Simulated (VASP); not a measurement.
# WSe2: how numerical settings change the zone-centre modes, part 2 of 3

How far do the zone-centre frequencies of WSe2 depend on the numerical settings? The starting structure is a measured crystal structure from the Crystallography Open Database.

VASP 6.6.1.

The database entry behind the starting cell differs from later determinations by our own check (a about 0.2 % long), so it need not match the best structure at ambient conditions.

## 2. Reference modes (continued)

Level of this step: LDA; plane waves and PAW (W, Se) (VASP).

From OUTCAR (step 2):

```text
ion  position               nearest neighbor table
   1  0.667  0.333  0.750-   4 2.51   6 2.51   4 2.51   6 2.51   4 2.51   6 2.51
   2  0.333  0.667  0.250-   3 2.51   5 2.51   3 2.51   5 2.51   3 2.51   5 2.51
   3  0.667  0.333  0.380-   2 2.51   2 2.51   2 2.51
   4  0.333  0.667  0.880-   1 2.51   1 2.51   1 2.51
   5  0.667  0.333  0.120-   2 2.51   2 2.51   2 2.51
   6  0.333  0.667  0.620-   1 2.51   1 2.51   1 2.51

  LATTYP: Found a hexagonal cell.
 ALAT       =     3.2494509838
 C/A-ratio  =     3.9450777591

 Subroutine GETGRP returns: Found 24 space group operations
 (whereof 12 operations were pure point group operations)

The static configuration has the point symmetry D_3d.
 The point group associated with its full space group is D_6h.

 Found     20 irreducible k-points:

   k-points           NKPTS =     20   k-points in BZ     NKDIM =     20   number of bands    NBANDS=     24

   dimension x,y,z NGX =    24 NGY =   24 NGZ =   90
   dimension x,y,z NGXF=    48 NGYF=   48 NGZF=  180

   ENCUT  =  450.0 eV  33.07 Ry    5.75 a.u.   5.62  5.62 22.17*2*pi/ulx,y,z

   NELECT =      36.0000    total number of electrons

 k-points in reciprocal lattice and weights: Automatic mesh
   0.00000000  0.00000000  0.00000000       0.008
   0.12500000 -0.00000000  0.00000000       0.047
   0.25000000 -0.00000000  0.00000000       0.047
   0.37500000  0.00000000  0.00000000       0.047
   0.50000000 -0.00000000  0.00000000       0.023
   0.12500000  0.12500000  0.00000000       0.047
   0.25000000  0.12500000  0.00000000       0.094
   0.37500000  0.12500000  0.00000000       0.094
   0.25000000  0.25000000  0.00000000       0.047
[...]
0.25000000  0.25000000  0.50000000       0.047
   0.37500000  0.25000000  0.50000000       0.047

 average (electrostatic) potential at core
       1 -40.5350       2 -40.5350       3 -58.9125       4 -58.9125       5 -58.9125
       6 -58.9125

  Total        0.0068573      0.0068573      0.0072281      0.0000000     -0.0000000      0.0000000
  in kB        0.0937234      0.0937234      0.0987919      0.0000000     -0.0000000      0.0000000
  external PRESSURE =       0.0954129 kB  Pullay stress =       0.0000000 kB

  energy-cutoff  :      450.00
  volume of cell :      117.22
      direct lattice vectors                 reciprocal lattice vectors
     3.249450984  0.000000000  0.000000000     0.307744294  0.177676251  0.000000000
    -1.624725492  2.814107100  0.000000000     0.000000000  0.355352502  0.000000000
     0.000000000  0.000000000 12.819336806     0.000000000  0.000000000  0.078007156

 POSITION                                       TOTAL-FORCE (eV/Angst)
 -----------------------------------------------------------------------------------
      1.62473      0.93804      9.61450         0.000000     -0.000000      0.000000
     -0.00000      1.87607      3.20483         0.000000      0.000000      0.000000
      1.62473      0.93804      4.87281        -0.000000      0.000000      0.000877
     -0.00000      1.87607     11.28248        -0.000000     -0.000000      0.000877
      1.62473      0.93804      1.53686        -0.000000      0.000000     -0.000877
     -0.00000      1.87607      7.94653         0.000000      0.000000     -0.000877
 -----------------------------------------------------------------------------------
    total drift:                               -0.000000      0.000000     -0.000000

 MACROSCOPIC STATIC DIELECTRIC TENSOR (including local field effects in DFT)
 ------------------------------------------------------
          15.289031     0.000000     0.000000
           0.000000    15.289031     0.000000
           0.000000     0.000000     8.212602
 ------------------------------------------------------

 PIEZOELECTRIC TENSOR (including local field effects)  for field in x, y, z        (C/m^2)
          XX          YY          ZZ          XY          YZ          ZX
  --------------------------------------------------------------------------------
  x     0.00000     0.00000     0.00000     0.00000     0.00000     0.00000
  y     0.00000     0.00000     0.00000     0.00000     0.00000     0.00000
  z     0.00000     0.00000     0.00000     0.00000     0.00000     0.00000

 BORN EFFECTIVE CHARGES (including local field effects) (in |e|, cummulative output)
 ---------------------------------------------------------------------------------
 ion    1
    1    -1.40761     0.00000     0.00000
    2     0.00000    -1.40761     0.00000
    3     0.00000    -0.00000    -0.90491
 ion    2
    1    -1.40761     0.00000     0.00000
    2     0.00000    -1.40761     0.00000
    3     0.00000     0.00000    -0.90491
 ion    3
    1     0.70380     0.00000     0.00000
    2     0.00000     0.70380     0.00000
    3     0.00000     0.00000     0.45245
 ion    4
    1     0.70380     0.00000     0.00000
    2     0.00000     0.70380     0.00000
    3    -0.00000     0.00000     0.45245
 ion    5
    1     0.70380     0.00000     0.00000
    2     0.00000     0.70380     0.00000
    3     0.00000    -0.00000     0.45245
 ion    6
    1     0.70380     0.00000     0.00000
    2     0.00000     0.70380     0.00000
    3    -0.00000     0.00000     0.45245

 Eigenvectors and eigenvalues of the dynamical matrix
 ----------------------------------------------------

   1 f  =    9.330577 THz    58.625747 2PiTHz  311.234559 cm-1    38.588150 meV
             X         Y         Z           dx          dy          dz
      1.624725  0.938036  9.614503     0.000000    0.000000   -0.476110
     -0.000000  1.876071  3.204834    -0.000000   -0.000000    0.476110
      1.624725  0.938036  4.872809     0.000000    0.000000   -0.369675
     -0.000000  1.876071 11.282477    -0.000000   -0.000000    0.369675
      1.624725  0.938036  1.536860     0.000000    0.000000   -0.369675
     -0.000000  1.876071  7.946528    -0.000000   -0.000000    0.369675

   2 f  =    9.244487 THz    58.084825 2PiTHz  308.362897 cm-1    38.232109 meV
             X         Y         Z           dx          dy          dz
      1.624725  0.938036  9.614503    -0.000000   -0.000000    0.480600
     -0.000000  1.876071  3.204834    -0.000000   -0.000000    0.480600
      1.624725  0.938036  4.872809     0.000000    0.000000   -0.366758
     -0.000000  1.876071 11.282477     0.000000    0.000000   -0.366758
      1.624725  0.938036  1.536860     0.000000    0.000000   -0.366758
     -0.000000  1.876071  7.946528     0.000000    0.000000   -0.366758

   3 f  =    7.644288 THz    48.030476 2PiTHz  254.985989 cm-1    31.614219 meV
             X         Y         Z           dx          dy          dz
      1.624725  0.938036  9.614503     0.000000   -0.000000   -0.000000
     -0.000000  1.876071  3.204834     0.000000   -0.000000   -0.000000
      1.624725  0.938036  4.872809    -0.000000    0.000000    0.500000
     -0.000000  1.876071 11.282477    -0.000000    0.000000    0.500000
      1.624725  0.938036  1.536860    -0.000000    0.000000   -0.500000
     -0.000000  1.876071  7.946528    -0.000000    0.000000   -0.500000

   4 f  =    7.570170 THz    47.564779 2PiTHz  252.513679 cm-1    31.307692 meV
             X         Y         Z           dx          dy          dz
      1.624725  0.938036  9.614503     0.000000   -0.000000   -0.000000
     -0.000000  1.876071  3.204834    -0.000000    0.000000    0.000000
      1.624725  0.938036  4.872809     0.000000   -0.000000   -0.500000
     -0.000000  1.876071 11.282477    -0.000000    0.000000    0.500000
      1.624725  0.938036  1.536860     0.000000   -0.000000    0.500000
     -0.000000  1.876071  7.946528    -0.000000    0.000000   -0.500000

   5 f  =    7.467158 THz    46.917535 2PiTHz  249.077567 cm-1    30.881669 meV
             X         Y         Z           dx          dy          dz
      1.624725  0.938036  9.614503    -0.000000    0.480690   -0.000000
     -0.000000  1.876071  3.204834    -0.000000    0.480690   -0.000000
      1.624725  0.938036  4.872809     0.000000   -0.366700   -0.000000
     -0.000000  1.876071 11.282477     0.000000   -0.366700    0.000000
      1.624725  0.938036  1.536860     0.000000   -0.366700   -0.000000
     -0.000000  1.876071  7.946528     0.000000   -0.366700   -0.000000

   6 f  =    7.467158 THz    46.917535 2PiTHz  249.077567 cm-1    30.881669 meV
             X         Y         Z           dx          dy          dz
      1.624725  0.938036  9.614503     0.480690    0.000000    0.000000
     -0.000000  1.876071  3.204834     0.480690    0.000000   -0.000000
      1.624725  0.938036  4.872809    -0.366700   -0.000000    0.000000
     -0.000000  1.876071 11.282477    -0.366700   -0.000000   -0.000000
      1.624725  0.938036  1.536860    -0.366700   -0.000000   -0.000000
     -0.000000  1.876071  7.946528    -0.366700   -0.000000    0.000000

   7 f  =    7.461112 THz    46.879550 2PiTHz  248.875911 cm-1    30.856666 meV
             X         Y         Z           dx          dy          dz
      1.624725  0.938036  9.614503    -0.000000    0.479927   -0.000000
     -0.000000  1.876071  3.204834     0.000000   -0.479927   -0.000000
      1.624725  0.938036  4.872809    -0.000000    0.367199   -0.000000
     -0.000000  1.876071 11.282477     0.000000   -0.367199    0.000000
      1.624725  0.938036  1.536860    -0.000000    0.367199    0.000000
     -0.000000  1.876071  7.946528     0.000000   -0.367199   -0.000000

   8 f  =    7.461112 THz    46.879550 2PiTHz  248.875911 cm-1    30.856666 meV
             X         Y         Z           dx          dy          dz
      1.624725  0.938036  9.614503     0.479927    0.000000    0.000000
     -0.000000  1.876071  3.204834    -0.479927   -0.000000   -0.000000
      1.624725  0.938036  4.872809     0.367199    0.000000    0.000000
     -0.000000  1.876071 11.282477    -0.367199   -0.000000   -0.000000
      1.624725  0.938036  1.536860     0.367199    0.000000   -0.000000
     -0.000000  1.876071  7.946528    -0.367199   -0.000000    0.000000

   9 f  =    5.314308 THz    33.390782 2PiTHz  177.266233 cm-1    21.978202 meV
             X         Y         Z           dx          dy          dz
      1.624725  0.938036  9.614503     0.000000   -0.000000   -0.000000
     -0.000000  1.876071  3.204834    -0.000000    0.000000   -0.000000
      1.624725  0.938036  4.872809     0.000000    0.500000   -0.000000
     -0.000000  1.876071 11.282477     0.000000    0.500000   -0.000000
      1.624725  0.938036  1.536860    -0.000000   -0.500000   -0.000000
     -0.000000  1.876071  7.946528    -0.000000   -0.500000   -0.000000

  10 f  =    5.314308 THz    33.390782 2PiTHz  177.266233 cm-1    21.978202 meV
             X         Y         Z           dx          dy          dz
      1.624725  0.938036  9.614503     0.000000   -0.000000    0.000000
     -0.000000  1.876071  3.204834     0.000000   -0.000000   -0.000000
      1.624725  0.938036  4.872809     0.500000   -0.000000   -0.000000
     -0.000000  1.876071 11.282477     0.500000   -0.000000   -0.000000
      1.624725  0.938036  1.536860    -0.500000    0.000000    0.000000
     -0.000000  1.876071  7.946528    -0.500000    0.000000    0.000000

  11 f  =    5.255159 THz    33.019135 2PiTHz  175.293223 cm-1    21.733580 meV
             X         Y         Z           dx          dy          dz
      1.624725  0.938036  9.614503     0.000000   -0.000000    0.000000
     -0.000000  1.876071  3.204834    -0.000000   -0.000000    0.000000
      1.624725  0.938036  4.872809    -0.000001   -0.500000    0.000000
     -0.000000  1.876071 11.282477     0.000001    0.500000   -0.000000
      1.624725  0.938036  1.536860     0.000001    0.500000    0.000000
     -0.000000  1.876071  7.946528    -0.000001   -0.500000   -0.000000

  12 f  =    5.255159 THz    33.019135 2PiTHz  175.293223 cm-1    21.733580 meV
             X         Y         Z           dx          dy          dz
      1.624725  0.938036  9.614503     0.000000    0.000000    0.000000
     -0.000000  1.876071  3.204834    -0.000000    0.000000   -0.000000
      1.624725  0.938036  4.872809    -0.500000    0.000001    0.000000
     -0.000000  1.876071 11.282477     0.500000   -0.000001   -0.000000
      1.624725  0.938036  1.536860     0.500000   -0.000001   -0.000000
     -0.000000  1.876071  7.946528    -0.500000    0.000001    0.000000

  13 f  =    1.140689 THz     7.167161 2PiTHz   38.049294 cm-1     4.717509 meV
             X         Y         Z           dx          dy          dz
      1.624725  0.938036  9.614503    -0.000000    0.000000    0.522799
     -0.000000  1.876071  3.204834     0.000000   -0.000000   -0.522799
      1.624725  0.938036  4.872809     0.000000   -0.000000   -0.336661
     -0.000000  1.876071 11.282477    -0.000000    0.000000    0.336661
      1.624725  0.938036  1.536860     0.000000   -0.000000   -0.336661
     -0.000000  1.876071  7.946528    -0.000000    0.000000    0.336661
    [... 43 further lines ...]
      1.624725  0.938036  1.536860     0.000000   -0.000000    0.339836
     -0.000000  1.876071  7.946528     0.000000   -0.000000    0.339836

 MACROSCOPIC STATIC DIELECTRIC TENSOR IONIC CONTRIBUTION
 ------------------------------------------------------
           0.315607     0.000000    -0.000000
           0.000000     0.315607    -0.000000
          -0.000000    -0.000000     0.085113
 ------------------------------------------------------

 ELASTIC MODULI CONTR FROM IONIC RELAXATION (kBar)
 Direction    XX          YY          ZZ          XY          YZ          ZX
 --------------------------------------------------------------------------------
 XX        -479.0862   -295.3827   -984.8436      0.0000     -0.0000     -0.0000
 YY        -295.3827   -479.0862   -984.8436     -0.0000     -0.0000      0.0000
 ZZ        -984.8436   -984.8436  -2504.7281     -0.0000      0.0000     -0.0000
 XY           0.0000     -0.0000     -0.0000    -91.8517      0.0000      0.0000
 YZ          -0.0000     -0.0000      0.0000      0.0000  -1258.6744     -0.0000
 ZX          -0.0000      0.0000     -0.0000     -0.0000     -0.0000  -1105.7722
 --------------------------------------------------------------------------------

 PIEZOELECTRIC TENSOR IONIC CONTR  for field in x, y, z        (C/m^2)
          XX          YY          ZZ          XY          YZ          ZX
  --------------------------------------------------------------------------------
  x    -0.00000     0.00000     0.00000    -0.00000     0.00000     0.00000
  y     0.00000    -0.00000    -0.00000    -0.00000     0.00000    -0.00000
  z    -0.00000    -0.00000    -0.00000     0.00000    -0.00000    -0.00000
```

Energies printed during the response cycles are not total energies of the cell. The data set W keeps the semicore shell frozen, which is cheaper and a little less accurate.

Reference: the zone-centre modes are B1g (2) 311.2, A2u 308.4, A1g 255.0, B2u 252.5, E1g 177.3, E2u 175.3, B1g (1) 38.0, E2g 24.7 cm⁻¹ (levels within 1 cm⁻¹ of another are left out).

## 3. Modes with a 4×4×1 mesh

Against step 2 the input has a 4×4×1 mesh (also changed: KPAR).

Contents of INCAR:

```
SYSTEM = WSe2
PREC = Accurate
ENCUT = 450
EDIFF = 1E-08
NELM = 100
ISMEAR = 0
SIGMA = 0.03
LREAL = .FALSE.
ALGO = Normal
GGA = CA
NBANDS = 24
LORBIT = 11
LWAVE = .FALSE.
LCHARG = .FALSE.
KPAR = 2
IBRION = 8
LEPSILON = .TRUE.
ISIF = 2
```

Contents of POSCAR:

```
WSe2
1.0
    3.2494509838      0.0000000000      0.0000000000
   -1.6247254919      2.8141071004      0.0000000000
    0.0000000000      0.0000000000     12.8193368055
W Se
2 4
Direct
    0.6666666667      0.3333333333      0.7500000000
    0.3333333333      0.6666666667      0.2500000000
    0.6666666667      0.3333333333      0.3801139589
    0.3333333333      0.6666666667      0.8801139589
    0.6666666667      0.3333333333      0.1198860411
    0.3333333333      0.6666666667      0.6198860411
```

Contents of KPOINTS:

```
Automatic mesh
0
Gamma
4 4 1
0 0 0
```

PAW data sets: W and Se (LDA family, release 64).

The run is started by

```
$ mpirun -np 4 vasp_std
```

The log of the run:

```text
[banner, memory and clock lines left out]
running    4 mpi-ranks, on    1 nodes
[...]
LDA part: xc-table for (Slater(with rela. corr.)+CA(PZ))
 , standard interpolation
 POSCAR, INCAR and KPOINTS ok, starting setup
[...]
entering main loop
       N       E                     dE             d eps       ncg     rms          rms(c)
DAV:   1     0.160548351006E+03    0.16055E+03   -0.14696E+04   192   0.118E+03
DAV:   2    -0.381761911444E+02   -0.19872E+03   -0.19310E+03   256   0.236E+02
DAV:   3    -0.504495756865E+02   -0.12273E+02   -0.12164E+02   256   0.609E+01
DAV:   4    -0.506766443941E+02   -0.22707E+00   -0.22685E+00   256   0.849E+00
[...]
DAV:  14    -0.487144001879E+02    0.19453E-06   -0.22703E-06   272   0.713E-03    0.306E-03
DAV:  15    -0.487144001034E+02    0.84448E-07   -0.27401E-07   280   0.306E-03    0.118E-03
DAV:  16    -0.487144001000E+02    0.34579E-08   -0.47616E-08   232   0.986E-04
   1 F= -.48714400E+02 E0= -.48714400E+02  d E =-.232197E-16
[...]
RMM:  16    -0.704458663996E-01   -0.59678E-07    0.12993E-06   830   0.100E-04    0.995E-08
 first order change of Fermi-energy   0.11522E-01
 force on displaced ion       3 direction 1 :  -9.421  -0.004   0.001
 Born effective charge ion    3 direction 1 :   0.860   0.001   0.000
 Linear response progress:
  Degree of freedom:   4/  4
       N       E                     dE             d eps       ncg     rms          rms(c)
RMM:   1    -0.127855644435E+00   -0.12786E+00    0.61716E-02   432   0.146E+00
RMM:   2    -0.122946708749E+00    0.49089E-02   -0.47369E-03   324   0.341E-01    0.268E-01
RMM:   3    -0.122839625556E+00    0.10708E-03   -0.85011E-04   341   0.106E-01    0.209E-01
RMM:   4    -0.122837757786E+00    0.18678E-05   -0.37750E-04   336   0.649E-02    0.552E-02
[...]
RMM:  16    -0.122850390796E+00    0.82889E-08   -0.12812E-07   374   0.102E-04    0.215E-07
RMM:  17    -0.122850406488E+00   -0.15692E-07   -0.13545E-07   357   0.102E-04    0.124E-07
RMM:  18    -0.122850369516E+00    0.36972E-07   -0.12317E-07   362   0.102E-04    0.775E-08
 first order change of Fermi-energy   0.30010E+00
 force on displaced ion       3 direction 3 :  -0.000  -0.000 -17.114
 Born effective charge ion    3 direction 3 :   0.000  -0.000  -0.017
 Born effective charges drift removed
 Linear response finished
```

The job ended after 98 s (4 MPI ranks of AMD EPYC 7R43, shared host; peak memory 0.7 GiB).

From OUTCAR (step 3):

```text
  Total       -0.1782582     -0.1782582      0.0625655      0.0000000      0.0000000      0.0000000
  in kB       -2.4363733     -2.4363733      0.8551249      0.0000000      0.0000000      0.0000000
  external PRESSURE =      -1.3392073 kB  Pullay stress =       0.0000000 kB

 POSITION                                       TOTAL-FORCE (eV/Angst)
 -----------------------------------------------------------------------------------
      1.62473      0.93804      9.61450         0.000000     -0.000000      0.000000
     -0.00000      1.87607      3.20483         0.000000      0.000000      0.000000
      1.62473      0.93804      4.87281         0.000000      0.000000     -0.104555
     -0.00000      1.87607     11.28248        -0.000000      0.000000     -0.104555
      1.62473      0.93804      1.53686         0.000000     -0.000000      0.104555
     -0.00000      1.87607      7.94653        -0.000000     -0.000000      0.104555
 -----------------------------------------------------------------------------------
    total drift:                               -0.000000      0.000000     -0.000000

 MACROSCOPIC STATIC DIELECTRIC TENSOR (including local field effects in DFT)
 ------------------------------------------------------
          12.975750     0.000000     0.000000
          -0.000000    12.975750     0.000000
           0.000000     0.000000     9.432778
 ------------------------------------------------------

 MACROSCOPIC STATIC DIELECTRIC TENSOR IONIC CONTRIBUTION
 ------------------------------------------------------
           0.356462     0.000000    -0.000000
           0.000000     0.356462    -0.000000
          -0.000000    -0.000000     0.017885
 ------------------------------------------------------

[... 1 part as in an earlier step ...]

[... 1 further part left out ...]
```

With a 4×4×1 mesh the compared modes are at the top B1g (2) 309.6, A2u 308.0 cm⁻¹, at the bottom B1g (1) 39.6, E2g 23.7 cm⁻¹, with 4 more of the listed ones between; the largest shift among the levels compared is +3.9 cm⁻¹, in A1g, from the reference.

## Correction: too coarse a k mesh for the dielectric tensor

The dielectric tensor of the phonon run in step 3 comes from a 4×4×1 mesh. It converges far more slowly with the k mesh than the energy does, because the transitions with the least energy weigh most and often lie in a small part of the zone. VASP doesn't warn of that, so only denser meshes can show it.

The rerun has a denser mesh (without the modes, to save time). It turns LASPH on too, which matters little in the LDA. Changes to INCAR:

```diff
-KPAR = 2
+KPAR = 4
-IBRION = 8
+LASPH = .TRUE.
```

KPOINTS:

```
Automatic mesh
0
Gamma
12 12 3
0 0 0
```

KPAR shares the k points among the ranks. The runs side by side:

| run | k mesh | ε∞ xx | ε∞ zz | wall time |
| --- | --- | --- | --- | --- |
| first run | 4×4×1 | 12.976 | 9.433 | 98 s |
| the same again | 4×4×1 | 12.976 | 9.433 | 34 s |
| test | 6×6×2 | 15.919 | 8.268 | 34 s |
| test | 8×8×2 | 15.288 | 8.213 | 47 s |
| rerun | 12×12×3 | 15.273 | 8.116 | 78 s |

The series hasn't fully settled: in its last step ε∞ zz goes from 8.213 to 8.116 (-1.2 %), so the rerun's values aren't final. The first run was on 4 MPI ranks of AMD EPYC 7R43 (Zen 3), shared host. The new runs used another build of VASP 6.6.1, on 32 MPI ranks of AMD EPYC (Zen 3) in a virtual machine, shared host.

The same test was made on these other runs of the study:

| run | quantity | first | rerun | wall time, on various hosts |
| --- | --- | --- | --- | --- |
| LDA phonon run, 8×8×2 mesh, rerun on 16×16×4, with LASPH turned on too | ε∞ zz | 8.213 | 8.110 | 5.9 min (4 ranks) → 5.1 min (16 ranks) |
|  | Born charge zz of the first W (e) | -0.905 | -0.924 |  |

ε∞ xx goes from 12.976 to 15.273 (+17.7 %) and ε∞ zz goes from 9.433 to 8.116 (-14.0 %). These values supersede the first ones. Other numbers and conclusions that rest on the first run may be off too.

[end of part 2 of 3]

[Lines on the potential files, build, host, timing and source positions are cut from VASP's logs without a mark.]

[Logs are printed without paths, hosts, clocks, repeated set-up lines and the standing remarks that a program may print on its own settings, such as how far it seeks lower states.]

[Hosts, paths, dates, database ids (printed as entryN), source tags and the programs' standing remarks are cut or masked in the printed files.]
